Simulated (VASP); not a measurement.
# GW-BSE spectrum of NaCl, part 4 of 4

Wanted: the lowest vertical excitons of NaCl and its absorption. The cell is of the rock-salt type, one of the forms listed for this formula, which need not be the common one. The start is a cell from a database of measured crystal structures.

VASP 6.6.1, plane waves and PAW; the level of theory is named at each step.

So far, quasiparticle gap on the mesh (eV): step 4 (G0W0) 7.89.

The database entry behind the starting cell differs from later determinations by our own check (an axis about 0.4 % short against later determinations), so it need not match the best structure at ambient conditions.

### Step 6. Independent quasiparticles

This step: BSE on G0W0 on PBE, independent quasiparticles; plane waves and PAW (Cl_GW, Na_sv_GW) (VASP 6.6.1).

With LADDER and LHARTREE off the pairs don't interact at all, so the lowest line must equal the direct gap.

Contents of INCAR:

```
SYSTEM = NaCl
PREC = Accurate
ENCUT = 400
ISMEAR = 0
SIGMA = 0.01
LREAL = .FALSE.
GGA = PE
NBANDS = 104
ALGO = BSE
NBANDSO = 3
NBANDSV = 4
OMEGAMAX = 25
NEDOS = 1000
CSHIFT = 0.1
PRECFOCK = Fast
LWAVE = .FALSE.
LCHARG = .FALSE.
ENCUTGW = 100
ANTIRES = 0
LADDER = .FALSE.
LHARTREE = .FALSE.
```

Contents of POSCAR:

```
NaCl
1.0
    0.0000000000      2.8100000000      2.8100000000
    2.8100000000      0.0000000000      2.8100000000
    2.8100000000      2.8100000000      0.0000000000
Cl Na
1 1
Direct
    0.5000000000      0.5000000000      0.5000000000
    0.0000000000      0.0000000000      0.0000000000
```

Contents of KPOINTS:

```
Automatic mesh
0
Gamma
10 10 10
0 0 0
```

PAW data sets: Cl_GW and Na_sv_GW (PBE family, release 64).

Started as:

```
> mpirun -np 8 vasp_std
```

Log:

```text
[banner, memory and clock lines left out]
 LDA part: xc-table for (Slater+PW92), standard interpolation
 found WAVECAR, reading the header
 POSCAR, INCAR and KPOINTS ok, starting setup
 FFT: planning ... GRIDC
 FFT: planning ... GRID_SOFT
 FFT: planning ... GRID
 reading WAVECAR
 the WAVECAR file was read successfully
 initial charge from wavefunction
 available memory per node:     41.90 GB, setting MAXMEM to     42904

 Doing            0  frequencies on each core in blocks of            0
 parallelization over k-points
 Using distributed matrix
 Using distributed eigensolver
 allocating two-electron 4 orbital integral table    3    4    3    4
 BSE setting up matrix
 available memory per node:     41.23 GB, setting MAXMEM to     42222
 Calculate matrix elements of the BSE Hamiltonian:
 Workload is divided into blocks of two-electron 4 orbital integrals computed in
  parallel.
 Each block/integral has dimensions  of (   3,   4,   3,   4) orbitals
 Total number of blocks/integrals:               500500
 Number of spins:                                     1
 Number of kpoints:                                1000
 Spin channel:                                        1
  Number of blocks of unoccupied bands:               1
  Number of blocks of occupied bands:                 1
 Number of rows/columns of blocks:                 1000

                                                        Time (sec)
               Integrals                 Ranks       Real         CPU
  [         1 -       8000/    500500]     8         0.36        0.00
  [      8001 -      16000/    500500]     8         0.69        0.00
  [     16001 -      24000/    500500]     8         1.01        0.00
  [     24001 -      32000/    500500]     8         1.36        0.00
  [     32001 -      40000/    500500]     8         1.75        0.00
  [     40001 -      48000/    500500]     8         2.14        0.00
  [     48001 -      56000/    500500]     8         2.52        0.00
  [     56001 -      64000/    500500]     8         2.89        0.00
  [     64001 -      72000/    500500]     8         3.20        0.00
  [     72001 -      80000/    500500]     8         3.58        0.00
  [     80001 -      88000/    500500]     8         3.90        0.00
  [     88001 -      96000/    500500]     8         4.25        0.00
  [     96001 -     104000/    500500]     8         4.63        0.00
  [    104001 -     112000/    500500]     8         4.96        0.00
  [    112001 -     120000/    500500]     8         5.28        0.00
  [    120001 -     128000/    500500]     8         5.64        0.00
  [    128001 -     136000/    500500]     8         6.01        0.00
  [    136001 -     144000/    500500]     8         6.36        0.00
  [    144001 -     152000/    500500]     8         6.67        0.00
  [    152001 -     160000/    500500]     8         6.98        0.00
  [    160001 -     168000/    500500]     8         7.30        0.00
  [    168001 -     176000/    500500]     8         7.63        0.00
  [    176001 -     184000/    500500]     8         8.06        0.00
  [    184001 -     192000/    500500]     8         8.39        0.00
  [    192001 -     200000/    500500]     8         8.70        0.00
  [    200001 -     208000/    500500]     8         9.02        0.00
  [    208001 -     216000/    500500]     8         9.32        0.00
  [    216001 -     224000/    500500]     8         9.70        0.00
  [    224001 -     232000/    500500]     8        10.08        0.00
  [    232001 -     240000/    500500]     8        10.40        0.00
  [    240001 -     248000/    500500]     8        10.70        0.00
  [    248001 -     256000/    500500]     8        11.01        0.00
  [    256001 -     264000/    500500]     8        11.31        0.00
  [    264001 -     272000/    500500]     8        11.64        0.00
  [    272001 -     280000/    500500]     8        11.93        0.00
  [    280001 -     288000/    500500]     8        12.24        0.00
  [    288001 -     296000/    500500]     8        12.58        0.00
  [    296001 -     304000/    500500]     8        12.93        0.00
  [    304001 -     312000/    500500]     8        13.22        0.00
  [    312001 -     320000/    500500]     8        13.52        0.00
  [    320001 -     328000/    500500]     8        13.81        0.00
  [    328001 -     336000/    500500]     8        14.15        0.00
  [    336001 -     344000/    500500]     8        14.46        0.00
  [    344001 -     352000/    500500]     8        14.76        0.00
  [    352001 -     360000/    500500]     8        15.06        0.00
  [    360001 -     368000/    500500]     8        15.42        0.00
  [    368001 -     376000/    500500]     8        15.74        0.00
  [    376001 -     384000/    500500]     8        16.04        0.00
  [    384001 -     392000/    500500]     8        16.34        0.00
  [    392001 -     400000/    500500]     8        16.61        0.00
  [    400001 -     408000/    500500]     8        16.93        0.00
  [    408001 -     416000/    500500]     8        17.21        0.00
  [    416001 -     424000/    500500]     8        17.54        0.00
  [    424001 -     432000/    500500]     8        17.85        0.00
[...]
[    496001 -     500000/    500500]     8        20.56        0.00
  [    500001 -     500500/    500500]     8        20.60        0.00

[... 7 parts as in an earlier step ...]
```

Elapsed: 5.4 min, on 8 MPI ranks of Intel Xeon 6975P-C (Granite Rapids), shared host; peak memory 11 GiB.

OUTCAR, selected parts (step 6):

```text
   NELECT =      16.0000    total number of electrons

 E-fermi :   1.2810

[... 8 parts as in an earlier step ...]

[... 2 further parts left out ...]
```

Numbers from this step:

* lowest excitation: 7.888 eV

The imaginary dielectric function, xx has structure finer than the step of the table below, so its rows give means over 1 eV, whole bins alone (the curve runs from 0 to 25 eV). Peaks (eV: height): 9.2: 1.49, 10.6: 3.48, 12.0: 5.36, 13.0: 3.90, 14.0: 4.90.

From 3 filled and 4 empty bands alone, without any pair above OMEGAMAX = 25 eV, so strength is missing wherever others contribute; lines are broadened by CSHIFT, which also makes the tail under the first line. The imaginary dielectric function, xx by photon energy; means over each step:

photon energy (eV), imaginary dielectric function, xx and a bar:
```
        1       0.00 
        2       0.00 
        3       0.01 
        4       0.01 
        5       0.01 
        6       0.02 
        7       0.03 
        8       0.28 ##
        9       0.73 #####
       10       1.45 ###########
       11       2.86 #####################
       12       3.89 #############################
       13       3.11 #######################
       14       4.08 ##############################
       15       2.83 #####################
       16       1.37 ##########
       17       0.58 ####
       18       0.13 #
       19       0.03 
       20       0.02 
       21       0.01 
       22       0.01 
       23       0.01 
       24       0.01
```

The lowest excitation lies at 7.888 eV, +824 meV against the Tamm-Dancoff singlet. No second mesh in this session tests these energies, peaks and heights.

### Step 7. Summary

This step: BSE on G0W0 on PBE; plane waves and PAW (VASP 6.6.1).

No new run; the numbers come from the runs before.

Cost is wall time times ranks on a shared host, for this step alone, without the steps before it. Excitations by level:

```
                     level  first excitation (eV)  cost (core minutes)
         BSE, Tamm-Dancoff                  7.065                73.76
independent quasiparticles                  7.888                43.35
```

### Step 8. Results

| Quantity | Value |
| --- | --- |
| BSE, Tamm-Dancoff | lowest vertical excitation 7.065 eV; direct gap 7.888 eV |
| independent quasiparticles | lowest vertical excitation 7.888 eV; direct gap 7.888 eV |

What this shows: The Bethe-Salpeter equation puts the lowest vertical singlet excitation at 7.065 eV, 0.82 eV below the direct gap of 7.888 eV; the states within 10 meV of it carry 100 % of the strength of the strongest such group among the lowest 40 states. Attraction and local fields together move the centre of weight of eps2 xx over the computed range by -2.29 eV against the run of independent quasiparticles. The spectra were run on one mesh, so the distance from the gap isn't shown to be converged; coarse meshes tend to overstate it. Bands, response cutoff and mesh of the GW step weren't tested in this session. Only the bands set by NBANDSO and NBANDSV form pairs, and any pair above OMEGAMAX = 25 eV is dropped, so the spectrum is that of this window; the window can cut degenerate bands. Not tabulated here, as repeats of values shown or as unfit to read for their mesh, reference level or band range: eps2 curves (empty bands); eps1 curves and static values (BSE, empty bands, independent quasiparticles); line lists of runs without attraction (independent quasiparticles).

### A fault in the set-up: too few frequencies

The run discussed here is shown in an earlier part, not in this one.

One setting of the G0W0 run needs a second look, although the log doesn't warn of it: the frequency grid. The input set NOMEGA = 48 and nothing else about the grid, which reaches 171 eV with a spacing of 1.50 eV near 10 eV. Unless CSHIFT is set, fewer frequencies also mean a wider broadening of the response, and a wide broadening shifts the quasiparticle levels.

The cure is more frequencies, with the end of the grid's dense part (OMEGAMAX) set by hand. CSHIFT is fixed as well, or the broadening would change with every grid. After a fresh ground state and empty bands, the GW step runs with these changes:

```diff
-NOMEGA = 48
+NOMEGA = 384
+MAXMEM = 1400
+OMEGAMAX = 30
+CSHIFT = 0.2
```

MAXMEM only caps each rank's memory. Started by `mpirun -np 13 vasp_std`, it gives these band edges in OUTCAR:

```text
 k-point   1 :       0.0000    0.0000    0.0000
  band No.  KS-energies  QP-energies   sigma(KS)   V_xc(KS)     V^pw_x(r,r')   Z            occupation Imag(sigma)
    ...
      8      -0.8754      -2.6510     -16.7592     -14.5356     -18.8561       0.7985       2.0000       0.0240
      9       4.2803       5.1917      -7.1051      -8.1647      -4.1364       0.8602       0.0000      -0.0307
```

The series that tests it:

| run | NOMEGA | OMEGAMAX (eV) | CSHIFT (eV) | spacing near 10 eV (eV) | gap (eV) | wall time |
| --- | --- | --- | --- | --- | --- | --- |
| first run | 48 | default | default | 1.50 | 7.888 | 18 min |
| the same again | 48 | default | default | 1.50 | 7.888 | 20 min |
| test | 192 | 30 | 0.4 | 0.29 | 7.846 | 19 min |
| test | 192 | 30 | 0.2 | 0.29 | 7.844 | 18 min |
| rerun | 384 | 30 | 0.2 | 0.15 | 7.843 | 19 min |

Doubling the grid from 192 to 384 points moves the gap by 1 meV. Halving the broadening from 0.4 to 0.2 eV moves it by 2 meV. So the frequency integration is now good to about 0.02 eV. The first run was on 8 MPI ranks of Intel Xeon 6975P-C (Granite Rapids), shared host. The new runs used another build of VASP 6.6.1, on 13 MPI ranks of AMD EPYC (Zen 4) in a virtual machine, shared host.

The Bethe-Salpeter steps read the quasiparticle levels and the screening, so they were run again on the new ones:

| step | lowest excitation, first (eV) | rerun (eV) | below the direct gap, first (eV) | below it, rerun (eV) | wall time |
| --- | --- | --- | --- | --- | --- |
| BSE, Tamm-Dancoff | 7.065 | 7.023 | 0.824 | 0.819 | 9.2 min → 6.7 min |
| independent quasiparticles | 7.888 | 7.843 | 0.000 | 0.000 | 5.4 min → 3.2 min |

The quasiparticle gap on this mesh is 7.84 eV, not 7.89 eV: the first grid put it 0.05 eV too high. Anything else that rests on VASP's first quasiparticle levels still carries the first grid's error. The reruns keep the bands, response cutoff and k mesh of the first, so they say nothing about convergence in those.

[Lines on the potential files, build, host, timing and source positions are cut from VASP's logs without a mark.]

[Logs are printed without paths, hosts, clocks, repeated set-up lines and the standing remarks that a program may print on its own settings, such as how far it seeks lower states.]

[Hosts, paths, dates, database ids (printed as entryN), source tags and the programs' standing remarks are cut or masked in the printed files.]

[Pressures printed for these runs are not shown converged in the cutoff: they can be off by several GPa and have the wrong sign.]

[In band tables of VASP the shares of atoms and orbitals are scaled to a sum of 1 inside the atoms' spheres.]
